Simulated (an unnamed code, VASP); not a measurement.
# MoS2: VASP beside the unnamed code, part 2 of 2

One calculation is typed for both programs; each brings its own data sets. How far apart do they land? The cell is taken from a series of runs on this material, whose earlier steps may have relaxed, scaled, displaced or heated it; both programs get it as it stands.

VASP 6.6.1 and the unnamed code.

So far: Set-up; VASP: zone-centre phonons, PBEsol, pair 1.

**3. The unnamed code: zone-centre phonons, PBEsol, pair 1**

Level of this step: the unnamed code beside VASP: Kohn-Sham DFT, plane waves, PBEsol (unnamed code).

The unnamed code runs on its PAW soft_1 files.

The same cell, functional, mesh and smearing now go to the unnamed code, which takes its cutoff from its data sets.

input.yaml

```yaml
crystal:
  lattice:
    - [3.112039593, 0.0, 0.0]
    - [-1.5560197965, 2.7759585056, 0.0]
    - [0.0, 0.0, 29.504]
  atoms:
    - { symbol: Mo, position: [0.0, 0.0, 0.3389370933] }
    - { symbol: S, position: [0.3299179807, 0.6598359614, 0.3924751757] }
    - { symbol: S, position: [0.6700820193, 0.3401640386, 0.2853990109] }
  periodic: [true, true, false]
kpoints:
  mp_grid: { grid: [15, 15, 1] }
hamiltonian:
  xc: pbesol
  pseudopotentials: { kind: paw, paw: { folder: soft_1 }, xc_functional: pbe }
scf:
  occupations: { method: methfessel_paxton, width: 0.2 }
output:
  eigenvalues: true
phonons:
  method: dfpt
```

Launch:

```sh
$ dft run input.yaml --threads 4 --pin off --max-ram 16384MiB --backend cpu --events-out ev --progress --plain --runs-dir out
```

Numbers of over 12 decimals in the logs are rounded to 6 here.

The program printed:

```text
Warning: crystal.symmetry: narrowed to the stabiliser of the run's FFT grids — unitary ops 4 → 2. A phonons.method: dfpt run fills in the rows of the dynamical matrix that it does not solve by its symmetry operations, which is exact only for operations that map its FFT grids onto themselves: filled in by any other, the frequencies could depend on the order in which like atoms are typed, or, by more than the grids' own error, on where the crystal sits among the grids' points. Excluded: 2 operations. The run can therefore solve more perturbations, solve them on more k-points, or both, and cost more. [rest of the remark cut]
Engine: dft, aarch64-unknown-linux-gnu
Pseudopotentials: kind: paw
Pseudopotential: Mo, paw, valence charge 14, recommended cutoff 420 eV (normal), soft_1/Mo.paw
Pseudopotential: S, paw, valence charge 6, recommended cutoff 420 eV (normal), soft_1/S.paw
Functional definition: PBEsol
  exchange = pbesol_x
  correlation = pbesol_c
Crystal: 3 atoms, lattice volume = 254.882 Å³
Basis set: ecut = 420 eV, 4979 PW (Γ), exchange–correlation on 48×48×400 points (8 copies of the dense FFT grid, shifted against one another)
Bands: 17, of which v1, the nominal top of the filled ones, is band 13 counted from 1 (12 counted from 0)
Symmetry: 4 space group operations
k-points: 64 of 225 (irreducible under 2 space group operations, time reversal used)
Non-local potential: Mo, projectors of the file, l = 0: 3, l = 1: 2, l = 2: 2, l = 3: 1
Non-local potential: S, projectors of the file, l = 0: 2, l = 1: 2, l = 2: 1
PAW form: soft (Blöchl's): semilocal exchange-correlation on the pseudo side does not see the compensation charge
PAW frozen core: Mo, regenerated for the run's functional, and the local potential with it (the file was generated under x = pbe(κ = 0.804, μ = 0.219515), c = pbe(β = 0.066725))
PAW frozen core: S, regenerated for the run's functional, and the local potential with it (the file was generated under x = pbe(κ = 0.804, μ = 0.219515), c = pbe(β = 0.066725))
PAW one-centre angular grid: Mo, 590 points (default); XC on 64 Gauss nodes
PAW one-centre angular grid: S, 110 points (default); XC on 64 Gauss nodes
Initial density: superposition of atomic densities (neutral atoms: chi_scale 0, normalization atom)
Initial wavefunctions: pseudopotential atomic-orbital guess
Functional: x = pbesol(κ = 0.804, μ = 0.123457), c = pbesol(β = 0.046)
SCF iter   1: F=—  HF=-6670.855176 eV  |F-HF|=—  |Δ(HF+E_count)|=         —  Δρ=4.10e-2  dr2=7.00e0  ethr=3.10e-3  ⟨swp⟩=16.2  Hψ=11859  notcnv=0
preconditioner: auto → LDOS  [metal: Δε(μ)=0.014 eV  Ē_g=8.792 eV  σ=0.200 eV  W_gap=0.06  n_scr=16 (ndim 8)  ℏωp=9.9 eV  f_vac=0.755  D(μ)=1.26/eV (n_scr^D=8)  β→1.0]
SCF iter   2: F=—  HF=-6669.825522 eV  |F-HF|=—  |Δ(HF+E_count)|=    1.03e0  S|Δr|=    0.00e0  Δρ=2.80e-2  dr2=2.45e0  ethr=3.10e-3  ⟨swp⟩=4.8  Hψ=3943  notcnv=0
SCF iter   3: F=—  HF=-6669.324886 eV  |F-HF|=—  |Δ(HF+E_count)|=   5.01e-1  S|Δr|=    0.00e0  Δρ=6.18e-3  dr2=1.63e-1  ethr=3.10e-3  ⟨swp⟩=3.2  Hψ=3131  notcnv=0
SCF iter   4: F=—  HF=-6669.299030 eV  |F-HF|=—  |Δ(HF+E_count)|=   2.59e-2  S|Δr|=    0.00e0  Δρ=8.62e-4  dr2=2.50e-3  ethr=6.26e-4  ⟨swp⟩=3.1  Hψ=2286  notcnv=0
SCF iter   5: F=—  HF=-6669.298831 eV  |F-HF|=—  |Δ(HF+E_count)|=   1.99e-4  S|Δr|=    0.00e0  Δρ=3.12e-4  dr2=1.44e-4  ethr=9.62e-6  ⟨swp⟩=3.7  Hψ=2770  notcnv=0
SCF iter   6: F=—  HF=-6669.298887 eV  |F-HF|=—  |Δ(HF+E_count)|=   5.61e-5  S|Δr|=    0.00e0  Δρ=7.69e-5  dr2=9.23e-6  ethr=5.55e-7  ⟨swp⟩=3.6  Hψ=2720  notcnv=0
SCF iter   7: F=—  HF=-6669.298899 eV  |F-HF|=—  |Δ(HF+E_count)|=   1.20e-5  S|Δr|=    0.00e0  Δρ=1.42e-5  dr2=2.68e-7  ethr=3.55e-8  ⟨swp⟩=3.0  Hψ=2249  notcnv=0
SCF iter   8: F=—  HF=-6669.298773 eV  |F-HF|=—  |Δ(HF+E_count)|=   1.26e-4  S|Δr|=    0.00e0  Δρ=2.44e-6  dr2=1.72e-8  ethr=1.03e-9  ⟨swp⟩=3.7  Hψ=2700  notcnv=0
SCF iter   9: F=—  HF=-6669.298773 eV  |F-HF|=—  |Δ(HF+E_count)|=   2.18e-8  S|Δr|=    0.00e0  Δρ=4.06e-7  dr2=5.37e-10  ethr=6.63e-11  ⟨swp⟩=3.7  Hψ=2625  notcnv=0
SCF iter  10: F=—  HF=-6669.298773 eV  |F-HF|=—  |Δ(HF+E_count)|=   2.83e-9  S|Δr|=    0.00e0  Δρ=8.61e-8  dr2=1.43e-11  ethr=2.07e-12  ⟨swp⟩=3.4  Hψ=2430  notcnv=0
SCF iter  11: F=-6669.298773 eV  HF=-6669.298773 eV  |F-HF|=5.28e-11  |Δ(HF+E_count)|=   1.39e-9  S|Δr|=    0.00e0  Δρ=1.93e-8  dr2=8.12e-13  ethr=1.00e-12  ⟨swp⟩=15.2  Hψ=9768  notcnv=0
SCF 1 converged in 11 iterations: F = -6669.298773 eV  dr2 = 8.12e-13
  greatest PAW one-centre occupation: 0.999 electrons in one spin orbital (limit 2), on the Mo atom at site 0 (counted from 0), in its partial waves of l = 0
DFPT response loops at Γ: preconditioner auto → none (partly filled bands, converged f_vac=0.762); β = 0.50; Broyden in place of MSR1
SCF converged after 11 iterations
Stability not checked: this state was not tested for a lower state beside it, because cold or Methfessel-Paxton smearing, or corrected tetrahedra, fill the levels in a way that the test cannot read (fill_not_monotonic; see scf.lower_state_search)
Free energy (F): -6669.298773 eV
Harris-Foulkes:  -6669.298773 eV  (|F-HF|=5.28e-11)
Internal energy: -6669.296179 eV  (E = F + TS)
E sigma→0 (E₀):  -6669.298124 eV
Entropy (-TS):   -0.002594 eV (-0.865 meV/atom)
Fermi energy:    -5.084969 eV
--- Per-component energies (eV) ---
  E_band       = -577.280617
  E_kinetic    = 633.319037
  E_local      = -43816.216286  (includes V_loc(G=0)·N_el)
  E_nonlocal   = 219.323363
  E_hartree    = 21475.092106
  E_xc         = -351.012215
  E_vxc        = -384.074001  (∫ρ·V_xc dr)
  E_paw        = -4338.614425  (= ΣΔE_a)
  E_vpaw       = -179.817010  (= ΣTr[D̂ρ^β])
  E_aug_tail   = 0.000042  (compensation charges beyond the density's cutoff)
  E_ewald      = 19508.479001
  E_core_change = 0.333199  (= ΣΔE_core)
  E_smearing   = -0.002594  (= −TS)
  E_closure    = 0.000000  (closes the sum)
  Σ components = -6669.298773   (vs F -6669.298773, Δ=0.00e0)
--- Band table (eV; the first three rows and the last of 64) ---
  k-point 0: bands = [... 9 lower, -8.1541, -6.2432, -6.1013, -5.9135, -5.3824, -5.1418, -1.8774, -1.7848]
  k-point 1: bands = [... 9 lower, -7.9244, -6.6387, -6.1991, -6.1794, -5.1740, -4.8826, -2.1394, -1.8258]
  k-point 2: bands = [... 9 lower, -7.8254, -7.3519, -6.5744, -6.2892, -4.9176, -4.5092, -2.6045, -1.8997]
  k-point 63: bands = [... 9 lower, -9.2613, -9.0073, -8.0273, -5.4849, -4.9519, -3.2438, -2.9595, -0.9810]
--- Phonons (Γ-DFPT): 9 representative perturbations + reference, on 64 of 225 k-points (Σ response iterations 44) ---
  ASR residual: 1.970e-5 → 0.000e0 eV/Å²; symmetrization residual: 1.519e-5 eV/Å²
  The last average, over the group as it would stand without the narrowing to the FFT grids, took up to 1.980e-6 eV/Å² of the zone centre's force constants
  ASR residual per site (eV/Å²): 1.81e-5 1.83e-5 1.97e-5
  Γ frequencies (cm⁻¹): 0.00 0.00 0.00 200.87 237.21 259.88 261.50 357.04 402.73
  non-analytic LO–TO correction: not included (Born effective charges unavailable; polar crystals: no LO–TO splitting at Γ)
```

It took 72 s on 4 threads of Arm Neoverse V2, shared host; peak memory 1.2 GiB.

**4. Differences**

Known differences besides the potentials themselves: the unnamed code cuts the interaction across the vacuum, VASP repeats the sheet with a dipole correction (LDIPOL); the cutoff is 420 eV in the unnamed code and 500 eV in VASP; the unnamed code makes its cores anew for this functional, VASP keeps those of its PBE data sets. Total energies have different zeros and are not compared.

Compared:

| quantity | unnamed code | VASP | difference |
| --- | --- | --- | --- |
| frequency 1 of the sorted lists (cm⁻¹) | 0.0 | -243.3 | +243.3 |

That frequency is where the two lists differ most. Here are all the zone-centre modes by rising frequency (cm⁻¹; imaginary ones negative). Three are rigid translations and should lie at zero:

| program | modes |
| --- | --- |
| unnamed code | 0.0, 0.0, 0.0, 200.9, 237.2, 259.9, 261.5, 357.0, 402.7 |
| VASP | -243.3, -0.8, -0.2, 202.9, 238.1, 261.4, 261.8, 357.7, 441.8 |

Not compared: the zone-centre modes one by one (VASP has an acoustic mode far from zero). Where the cell holds vacuum, a pressure given here is an average over it and none of the material.

**5. The unnamed code: zone-centre phonons, PBEsol, pair 2**

Second derivatives magnify differences that forces hide, and they need a tight electronic threshold.

The cell is taken from a series of runs on this material, whose earlier steps may have relaxed, scaled, displaced or heated it; both programs get it as it stands.

input.yaml, the sections that differ from step 3:

```yaml
crystal:
  lattice:
    - [3.2365211766, 0.0, 0.0]
    - [-1.6182605883, 2.6951053451, 0.0]
    - [0.0, 0.0, 29.504]
  atoms:
    - { symbol: Mo, position: [0.0, 0.0, 0.3389370933] }
    - { symbol: S, position: [0.3378578791, 0.6757157581, 0.3921755645] }
    - { symbol: S, position: [0.6621421209, 0.3242842419, 0.2856986221] }
  periodic: [true, true, false]
# kpoints, hamiltonian, scf, output, phonons: as in step 3
```

The program printed:

```text
[...]
Crystal: 3 atoms, lattice volume = 257.356 Å³
Basis set: ecut = 420 eV, 5051 PW (Γ), exchange–correlation on 48×48×400 points (8 copies of the dense FFT grid, shifted against one another)
Bands: 17, of which v1, the nominal top of the filled ones, is band 13 counted from 1 (12 counted from 0)
Symmetry: 4 space group operations
[...]
k-point 2: bands = [... 9 lower, -7.5956, -7.1908, -7.0023, -6.0283, -4.9454, -4.8081, -2.5184, -2.0179]
  k-point 63: bands = [... 9 lower, -9.3761, -9.0610, -7.9558, -5.4120, -4.8572, -3.7153, -2.8648, -1.1322]
[...]
ASR residual: 7.757e-5 → 0.000e0 eV/Å²; symmetrization residual: 6.771e-6 eV/Å²
[...]
ASR residual per site (eV/Å²): 7.76e-5 5.26e-5 5.18e-5
  Γ frequencies (cm⁻¹): 0.00 0.00 0.00 193.90 236.16 258.27 262.60 357.26 402.28
[...]
[key lines of the parts left out:]
SCF converged after 10 iterations
Free energy (F): -6669.282636 eV
Fermi energy:    -5.092334 eV
```

Run time: 74 s. Hardware: 4 threads of Arm Neoverse V2, shared host; peak memory 1.2 GiB.

**6. VASP: zone-centre phonons, PBEsol, pair 2**

The same cell, functional, mesh and smearing now go to VASP, with its own data sets.

INCAR

```
SYSTEM = MoS2
PREC = Accurate
ENCUT = 500
EDIFF = 1E-08
NELM = 120
ISMEAR = 1
SIGMA = 0.2
LREAL = .FALSE.
ALGO = Normal
GGA = PS
NBANDS = 19
LASPH = .TRUE.
LORBIT = 11
LWAVE = .FALSE.
LCHARG = .FALSE.
ISIF = 2
LDIPOL = .TRUE.
IDIPOL = 3
DIPOL = 0.5 0.5 0.339
LVHAR = .TRUE.
IBRION = 8
GGA_COMPAT = .FALSE.
NELMDL = -8
KPAR = 2
```

POSCAR

```
MoS2
1.0
    3.2365211766      0.0000000000      0.0000000000
   -1.6182605883      2.6951053451      0.0000000000
    0.0000000000      0.0000000000     29.5040000000
Mo S
1 2
Direct
    0.0000000000      0.0000000000      0.3389370933
    0.3378578791      0.6757157581      0.3921755645
    0.6621421209      0.3242842419      0.2856986221
```

KPOINTS

```
Automatic mesh
0
Gamma
15 15 1
0 0 0
```

The projector-augmented-wave data sets are Mo_sv and S (PBE family, release 64).

Launch:

```sh
$ mpirun -np 2 vasp_std
```

The program printed:

```text
[banner, memory and clock lines left out]
running    2 mpi-ranks, on    1 nodes
[...]
[... a notice as in an earlier step ...]

 LDA part: xc-table for (Slater+PW92), standard interpolation
 POSCAR, INCAR and KPOINTS ok, starting setup
[...]
entering main loop
       N       E                     dE             d eps       ncg     rms          rms(c)
DAV:   1     0.145934836443E+03    0.14593E+03   -0.12759E+04  3448   0.100E+03
DAV:   2    -0.109268058685E+02   -0.15686E+03   -0.15437E+03  3425   0.214E+02
DAV:   3    -0.239394001275E+02   -0.13013E+02   -0.12866E+02  3293   0.562E+01
DAV:   4    -0.241359149164E+02   -0.19651E+00   -0.19427E+00  3281   0.735E+00
[...]
DAV:  28    -0.225318606492E+02   -0.34177E-07    0.50069E-10  1944   0.708E-05    0.499E-05
DAV:  29    -0.225318606756E+02   -0.26362E-07    0.53568E-10  1738   0.465E-05    0.134E-05
DAV:  30    -0.225318606795E+02   -0.39267E-08    0.63723E-10  1612   0.256E-05
   1 F= -.22531861E+02 E0= -.22531430E+02  d E =-.129118E-02
[...]
RMM:  14    -0.913804155795E-01    0.11539E-07    0.17059E-08  4311   0.195E-05    0.262E-06
RMM:  15    -0.913803971798E-01    0.18400E-07    0.20659E-08  4465   0.218E-05    0.121E-06
RMM:  16    -0.913803989635E-01   -0.17837E-08    0.18422E-08  3913   0.130E-05    0.731E-07
 first order change of Fermi-energy  -0.72209E-01
 force on displaced ion       2 direction 2 :  -0.000  -6.055  -0.323
 Linear response progress:
  Degree of freedom:   6/  6
       N       E                     dE             d eps       ncg     rms          rms(c)
RMM:   1    -0.213587282984E+00   -0.21359E+00   -0.30636E-01  6329   0.233E+00
RMM:   2    -0.153285607961E+00    0.60302E-01   -0.25083E-02  4144   0.830E-01    0.420E-01
RMM:   3    -0.149429811121E+00    0.38558E-02   -0.22677E-02  4280   0.503E-01    0.320E-01
RMM:   4    -0.147080140364E+00    0.23497E-02   -0.22565E-03  3717   0.207E-01    0.152E-01
[...]
RMM:  24    -0.147776428079E+00   -0.73564E-07    0.43512E-09  3818   0.148E-05    0.434E-07
RMM:  25    -0.147776455354E+00   -0.27274E-07    0.15310E-08  3661   0.143E-05    0.353E-07
RMM:  26    -0.147776458999E+00   -0.36448E-08   -0.92596E-09  3117   0.135E-05    0.199E-07
 first order change of Fermi-energy  -0.30744E+00
 force on displaced ion       2 direction 3 :  -0.000  -0.334  -6.186
 Linear response finished
```

Parts of OUTCAR (step 6):

```text
  Total       -1.8813758      0.3090010     -0.0098186      0.0000000     -0.0003658      0.0000000
  in kB      -11.7125388      1.9236913     -0.0611256      0.0000000     -0.0022774      0.0000000
  external PRESSURE =      -3.2833244 kB  Pullay stress =       0.0000000 kB

 POSITION                                       TOTAL-FORCE (eV/Angst)
 -----------------------------------------------------------------------------------
      0.00000      0.00000     10.00000         0.000000      0.000000      0.000000
      0.00000      1.82113     11.57075         0.000000     -0.000208      0.004283
      1.61826      0.87398      8.42925        -0.000000      0.000208     -0.004283
 -----------------------------------------------------------------------------------
    total drift:                                0.000000     -0.000001      0.000002

[... 1 part as in an earlier step ...]

[... 1 further part left out ...]
```

**7. Side by side**

The two programs side by side:

| quantity | unnamed code | VASP | difference |
| --- | --- | --- | --- |
| frequency 1 of the sorted lists (cm⁻¹) | 0.0 | -241.3 | +241.3 |

That frequency is where the two lists differ most. Here are all the zone-centre modes by rising frequency (cm⁻¹; imaginary ones negative). Three are rigid translations and should lie at zero:

| program | modes |
| --- | --- |
| unnamed code | 0.0, 0.0, 0.0, 193.9, 236.2, 258.3, 262.6, 357.3, 402.3 |
| VASP | -241.3, -0.1, 0.0, 195.0, 236.8, 258.4, 262.6, 357.5, 440.4 |

Not compared: the zone-centre modes one by one (VASP has an acoustic mode far from zero). Where the cell holds vacuum, a pressure given here is an average over it and none of the material.

**8. What came out**

| Item | Value |
| --- | --- |
| difference in frequency 1 of the sorted lists (zone-centre phonons, PBEsol, pair 1) | 243 cm⁻¹ |
| difference in frequency 1 of the sorted lists (zone-centre phonons, PBEsol, pair 2) | 241 cm⁻¹ |

**Reading.** The difference in frequency 1 of the sorted lists is 243 cm⁻¹ (zone-centre phonons, PBEsol, pair 1). What causes the difference of the zone-centre phonons, PBEsol, pair 1 pair stays open here. What causes the difference of the zone-centre phonons, PBEsol, pair 2 pair stays open here. Such differences can come from data sets, numerical settings and the points named under the comparisons, not from the functional's error against experiment.

**Correction: the dipole correction in a response run**

The input of VASP's phonon run in step 6 combines linear response (IBRION = 8) with the dipole correction (LDIPOL). VASP doesn't warn of that, but in this version the combination can spoil the modes that move atoms along the normal. The modes show it: a free slab can be moved in any direction at no cost, so three of them must be zero, yet only two lie within 10 cm⁻¹ of zero.

The rerun leaves the dipole correction out. Changes to INCAR:

```diff
-LDIPOL = .TRUE.
-IDIPOL = 3
-DIPOL = 0.5 0.5 0.339
-LVHAR = .TRUE.
-KPAR = 2
+KPAR = 4
```

KPAR shares the k points among the ranks. Before and after:

| run | LDIPOL |
| --- | --- |
| first run | on |
| rerun | off |
| finite displacements | on |

The modes in cm⁻¹, with imaginary ones negative and each column sorted, so that a row need not be the same vibration throughout:

| no. | first run | rerun | finite displacements | unnamed code, unchanged |
| --- | --- | --- | --- | --- |
| 1 | -241.3 | -0.3 | -0.3 | 0.0 |
| 2 | -0.1 | -0.1 | 0.0 | 0.0 |
| 3 | 0.0 | 0.0 | 0.0 | 0.0 |
| 4 | 195.0 | 195.0 | 193.9 | 193.9 |
| 5 | 236.8 | 236.4 | 236.3 | 236.2 |
| 6 | 258.4 | 258.4 | 258.1 | 258.3 |
| 7 | 262.6 | 262.6 | 262.4 | 262.6 |
| 8 | 357.5 | 357.1 | 357.2 | 357.3 |
| 9 | 440.4 | 402.9 | 402.5 | 402.3 |

Finite displacements (IBRION = 6) are an independent check, and do work with the dipole correction. Row by row, the rerun and that check differ by at most 1.2 cm⁻¹. Differences are taken before rounding. The first run was on 2 MPI ranks of Intel Xeon 6975P-C (Granite Rapids), shared host. The new runs used another build of VASP 6.6.1, on 4 MPI ranks of AMD EPYC (Zen 3) in a virtual machine, shared host.

Other runs of this study shared this setting, and were rerun too (modes are numbered from the lowest):

| run | quantity | first | rerun |
| --- | --- | --- | --- |
| PBEsol phonon run, first cell vector 3.112 Å | mode 1 (cm⁻¹) | -243.3 | -1.1 |
|  | mode 9 (cm⁻¹) | 441.8 | 403.5 |

Row by row, the first run and the rerun differ most at no. 1 (-241.3 against -0.3 cm⁻¹) and no. 9 (440.4 against 402.9 cm⁻¹). Row by row, the rerun and the unnamed code differ by at most 1.2 cm⁻¹. The new values replace the first ones. The other numbers above are still those of the first settings.

[Lines on the potential files, build, host, timing and source positions are cut from VASP's logs without a mark.]

[Logs are printed without paths, hosts, clocks, repeated set-up lines and the standing remarks that a program may print on its own settings, such as how far it seeks lower states.]

[Hosts, paths, dates, database ids (printed as entryN), source tags and the programs' standing remarks are cut or masked in the printed files.]

[VASP runs that did not converge can be left out without a line of their own.]
